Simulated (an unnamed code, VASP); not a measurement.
# Cross-check of SnSeS between VASP and the unnamed code, part 3 of 3

One calculation is typed for both programs; each brings its own data sets. How far apart do they land? The cell is taken from a series of runs on this material, whose earlier steps may have relaxed, scaled, displaced or heated it; both programs get it as it stands.

VASP 6.6.1 and the unnamed code.

So far: VASP: zone-centre phonons, PBEsol, pair 1; the unnamed code: zone-centre phonons, PBEsol, pair 1; Differences; VASP: zone-centre phonons, PBEsol, pair 2; the unnamed code: zone-centre phonons, PBEsol, pair 2; Side by side.

## 8. The unnamed code: zone-centre phonons, PBEsol, pair 3

Level of this step: the unnamed code beside VASP: Kohn-Sham DFT, plane waves, PBEsol (unnamed code).

Second derivatives magnify differences that forces hide, and they need a tight electronic threshold.

The cell is taken from a series of runs on this material, whose earlier steps may have relaxed, scaled, displaced or heated it; both programs get it as it stands.

Contents of input.yaml:

```yaml
crystal:
  lattice:
    - [3.7990228611, 0.0, 0.0]
    - [-1.8995114306, 3.2900503073, 0.0]
    - [0.0, 0.0, 30.0]
  atoms:
    - { symbol: Sn, position: [0.0, 0.0, 0.333920786] }
    - { symbol: S, position: [0.3333333333, 0.6666666667, 0.381501336] }
    - { symbol: Se, position: [0.6666666667, 0.3333333333, 0.2812445449] }
  periodic: [true, true, false]
kpoints:
  mp_grid: { grid: [9, 9, 1] }
hamiltonian:
  xc: pbesol
  pseudopotentials: { kind: paw, paw: { folder: soft_1 }, xc_functional: pbe }
scf:
  occupations: { method: fixed }
output:
  eigenvalues: true
phonons:
  method: dfpt
```

Command:

```console
$ dft run input.yaml --threads 8 --pin off --max-ram 16384MiB --backend cpu --events-out ev --progress --plain --runs-dir out
```

Numbers of over 12 decimals in the logs are rounded to 6 here.

The log of the run:

```text
[...]
Crystal: 3 atoms, lattice volume = 374.969 Å³
Basis set: ecut = 420 eV, 7313 PW (Γ), exchange–correlation on 54×54×432 points (8 copies of the dense FFT grid, shifted against one another)
Bands: 22, of which v1, the nominal top of the filled ones, is band 18 counted from 1 (17 counted from 0)
Symmetry: 6 space group operations
k-points: 25 of 81 (irreducible under 2 space group operations, time reversal used)
[...]
k-point 2: bands = [... 14 lower, -8.0627, -8.0093, -7.0848, -6.4717, -4.2275, -2.2065, -0.8043, -0.7413]
  k-point 24: bands = [... 14 lower, -9.5343, -8.4485, -7.4928, -6.7375, -4.1390, -1.2472, -0.5194, -0.2398]
[...]
ASR residual: 1.443e-4 → 0.000e0 eV/Å²; symmetrization residual: 4.262e-5 eV/Å²
  ASR residual per site (eV/Å²): 5.93e-5 1.44e-4 8.98e-6
  Γ frequencies (cm⁻¹): 0.00 0.00 0.00 131.68 131.68 180.30 180.30 213.41 311.53
[...]
[key lines of the parts left out:]
SCF converged after 13 iterations
Free energy (F): -12259.998539 eV
Fermi energy:    -6.388009 eV
```

The job ended after 25 s (8 threads of Arm Neoverse V2, shared host; peak memory 1.4 GiB).

## 9. VASP: zone-centre phonons, PBEsol, pair 3

The same cell, functional and mesh now go to VASP, with its own data sets.

Contents of INCAR:

```
SYSTEM = SnSeS
PREC = Accurate
ENCUT = 500
EDIFF = 1E-08
NELM = 120
ISMEAR = 0
SIGMA = 0.01
LREAL = .FALSE.
ALGO = Normal
GGA = PS
NBANDS = 19
LORBIT = 11
LWAVE = .FALSE.
LCHARG = .FALSE.
ISIF = 2
LDIPOL = .TRUE.
IDIPOL = 3
DIPOL = 0.5 0.5 0.332
LVHAR = .TRUE.
IBRION = 8
LASPH = .TRUE.
GGA_COMPAT = .FALSE.
EFERMI = MIDGAP
NELMDL = -8
KPAR = 2
```

Contents of POSCAR:

```
SnSeS
1.0
    3.7990228611      0.0000000000      0.0000000000
   -1.8995114306      3.2900503073      0.0000000000
    0.0000000000      0.0000000000     30.0000000000
Sn S Se
1 1 1
Direct
    0.0000000000      0.0000000000      0.3339207860
    0.3333333333      0.6666666667      0.3815013360
    0.6666666667      0.3333333333      0.2812445449
```

Contents of KPOINTS:

```
Automatic mesh
0
Gamma
9 9 1
0 0 0
```

Potentials, in the order of the species: Sn_d, S and Se (PBE family, release 64).

Command:

```console
$ mpirun -np 2 vasp_std
```

The log of the run:

```text
[... set-up lines as in an earlier step ...]
 entering main loop
       N       E                     dE             d eps       ncg     rms          rms(c)
DAV:   1     0.176131709151E+03    0.17613E+03   -0.10326E+04   552   0.995E+02
DAV:   2     0.845678767624E+01   -0.16767E+03   -0.16421E+03   599   0.217E+02
DAV:   3    -0.132657779006E+02   -0.21723E+02   -0.21651E+02   581   0.897E+01
DAV:   4    -0.139036865346E+02   -0.63791E+00   -0.63648E+00   655   0.189E+01
[...]
DAV:  28    -0.135191321416E+02   -0.54244E-07    0.34479E-10   509   0.725E-05    0.376E-05
DAV:  29    -0.135191321745E+02   -0.32843E-07    0.45838E-10   453   0.462E-05    0.207E-05
DAV:  30    -0.135191321824E+02   -0.78899E-08    0.54755E-10   452   0.401E-05
   1 F= -.13519132E+02 E0= -.13519132E+02  d E =0.000000E+00
 Linear response reoptimize wavefunctions to high precision
DAV:   1    -0.135191321842E+02   -0.18263E-08    0.58544E-10   481   0.208E-05
DAV:   2    -0.135191321842E+02    0.00000E+00    0.57853E-10   331   0.899E-06
 Linear response DOF=           6
 Linear response progress:
[...]
RMM:  11    -0.788728467314E-01   -0.14430E-07   -0.18097E-08  3360   0.227E-05    0.462E-06
RMM:  12    -0.788728694444E-01   -0.22713E-07   -0.13855E-08  3262   0.109E-05    0.128E-06
RMM:  13    -0.788728696342E-01   -0.18976E-09    0.59916E-09  3054   0.421E-06    0.772E-07
 first order change of Fermi-energy  -0.14620E-03
 force on displaced ion       3 direction 1 :  -3.343  -0.000  -0.000
 Linear response progress:
  Degree of freedom:   6/  6
       N       E                     dE             d eps       ncg     rms          rms(c)
RMM:   1    -0.129343568410E+00   -0.12934E+00   -0.16451E-02  1044   0.179E+00
RMM:   2    -0.109108948949E+00    0.20235E-01   -0.10058E-02   919   0.527E-01    0.153E-01
RMM:   3    -0.107546086631E+00    0.15629E-02   -0.24753E-03   823   0.212E-01    0.809E-02
RMM:   4    -0.107363933073E+00    0.18215E-03   -0.27333E-04   881   0.885E-02    0.382E-02
[...]
RMM:  24    -0.107760708783E+00   -0.18025E-07    0.37505E-10   725   0.313E-06    0.184E-07
RMM:  25    -0.107760722690E+00   -0.13907E-07    0.27776E-09   692   0.289E-06    0.111E-07
RMM:  26    -0.107760724632E+00   -0.19428E-08    0.65189E-10   584   0.266E-06    0.429E-08
 first order change of Fermi-energy  -0.11968E+01
 force on displaced ion       3 direction 3 :  -0.000   0.000 -10.313
 Linear response finished
```

OUTCAR, selected parts (step 9):

```text
  Total       -1.2015249     -1.2015249      0.0189331      0.0000000     -0.0000000     -0.0000000
  in kB       -5.1339030     -5.1339030      0.0808978      0.0000000     -0.0000000     -0.0000000
  external PRESSURE =      -3.3956360 kB  Pullay stress =       0.0000000 kB

 POSITION                                       TOTAL-FORCE (eV/Angst)
 -----------------------------------------------------------------------------------
      0.00000      0.00000     10.01762        -0.000000      0.000000      0.010532
     -0.00000      2.19337     11.44504         0.000000      0.000000      0.007401
      1.89951      1.09668      8.43734         0.000000     -0.000000     -0.017932
 -----------------------------------------------------------------------------------
    total drift:                               -0.000000     -0.000000      0.000251

[... 2 further parts left out ...]
```

## 10. Differences

What differs besides the data sets and the points named for the pairs above, as far as they apply: the data sets hold 36 valence electrons in the unnamed code (on its PAW soft_1 files) and 26 in VASP. Total energies have different zeros and are not compared.

Compared:

```
                              quantity  unnamed  VASP  difference
frequency 1 of the sorted lists (cm⁻¹)     0.0  -46.4       +46.4
```

That frequency is where the two lists differ most. Here are all the zone-centre modes by rising frequency (cm⁻¹; imaginary ones negative). Three are rigid translations and should lie at zero:

```
program                                                        modes
 unnamed     0.0, 0.0, 0.0, 131.7, 131.7, 180.3, 180.3, 213.4, 311.5
   VASP  -46.4, -0.3, -0.3, 132.2, 132.2, 179.2, 179.2, 209.4, 321.9
```

Not compared: the zone-centre modes one by one (VASP has an acoustic mode far from zero). Where the cell holds vacuum, a pressure given here is an average over it and none of the material.

## 11. Results

| Property | Result |
| --- | --- |
| difference in frequency 1 of the sorted lists (zone-centre phonons, PBEsol, pair 1) | 47 cm⁻¹ |
| difference in frequency 1 of the sorted lists (zone-centre phonons, PBEsol, pair 2) | 47 cm⁻¹ |
| difference in frequency 1 of the sorted lists (zone-centre phonons, PBEsol, pair 3) | 46 cm⁻¹ |

The difference in frequency 1 of the sorted lists is 47 cm⁻¹ (zone-centre phonons, PBEsol, pair 1). The data sets hold unlike numbers of valence electrons (36 in the unnamed code and 26 in VASP), so part of the differences may come from the potentials. What causes the difference of the zone-centre phonons, PBEsol, pair 1 pair stays open here. What causes the difference of the zone-centre phonons, PBEsol, pair 2 pair stays open here. What causes the difference of the zone-centre phonons, PBEsol, pair 3 pair stays open here. How closely two codes agree says nothing of how well the functional describes the real material.

## Going back: the dipole correction in a response run

Steps 2 and 5, named below, aren't in this part.

The input of VASP's phonon run in step 2 combines linear response (IBRION = 8) with the dipole correction (LDIPOL). VASP doesn't warn of that, but in this version the combination can spoil the modes that move atoms along the normal. The modes show it: a free slab can be moved in any direction at no cost, so three of them must be zero, yet only two lie within 10 cm⁻¹ of zero.

The rerun leaves the dipole correction out. Changes to INCAR:

```diff
-LDIPOL = .TRUE.
-IDIPOL = 3
-DIPOL = 0.5 0.5 0.332
-LVHAR = .TRUE.
-KPAR = 2
+KPAR = 8
```

KPAR shares the k points among the ranks. The runs of the test:

| run | LDIPOL |
| --- | --- |
| first run | on |
| rerun | off |
| finite displacements | on |

The modes in cm⁻¹, with imaginary ones negative and each column sorted, so that a row need not be the same vibration throughout:

| no. | first run | rerun | finite displacements |
| --- | --- | --- | --- |
| 1 | -46.6 | -0.2 | -0.2 |
| 2 | -0.2 | -0.1 | -0.1 |
| 3 | -0.1 | -0.1 | 0.0 |
| 4 | 130.5 | 130.5 | 130.6 |
| 5 | 133.9 | 133.9 | 134.0 |
| 6 | 172.9 | 172.9 | 173.0 |
| 7 | 187.9 | 187.9 | 188.1 |
| 8 | 211.6 | 216.1 | 216.1 |
| 9 | 325.6 | 315.9 | 316.3 |

Finite displacements (IBRION = 6) are an independent check, and do work with the dipole correction. Row by row, the rerun and that check differ by at most 0.5 cm⁻¹. Differences are taken before rounding. The first run was on 2 MPI ranks of Intel Xeon Platinum 8259CL at 2.50GHz (Skylake/Cascade Lake), shared host. The new runs used another build of VASP 6.6.1, on 8 MPI ranks of AMD EPYC (Zen 3) in a virtual machine, shared host.

Other runs of this study shared this setting, and were rerun too (modes are numbered from the lowest):

| run | quantity | first | rerun |
| --- | --- | --- | --- |
| PBEsol phonon run, first cell vector 3.725 Å (step 5) | mode 1 (cm⁻¹) | -46.6 | -0.3 |
|  | mode 9 (cm⁻¹) | 325.6 | 315.9 |
| PBEsol phonon run, first cell vector 3.799 Å (step 9) | mode 1 (cm⁻¹) | -46.4 | -0.3 |
|  | mode 9 (cm⁻¹) | 321.9 | 312.2 |

Row by row, the first run and the rerun differ most at no. 1 (-46.6 against -0.2 cm⁻¹) and no. 9 (325.6 against 315.9 cm⁻¹). These values supersede the first ones. Other numbers and conclusions above still rest on the first settings, and may be off too.

[Lines on the potential files, build, host, timing and source positions are cut from VASP's logs without a mark.]

[Logs are printed without paths, hosts, clocks, repeated set-up lines and the standing remarks that a program may print on its own settings, such as how far it seeks lower states.]

[Hosts, paths, dates, database ids (printed as entryN), source tags and the programs' standing remarks are cut or masked in the printed files.]

[VASP runs that did not converge can be left out without a line of their own.]
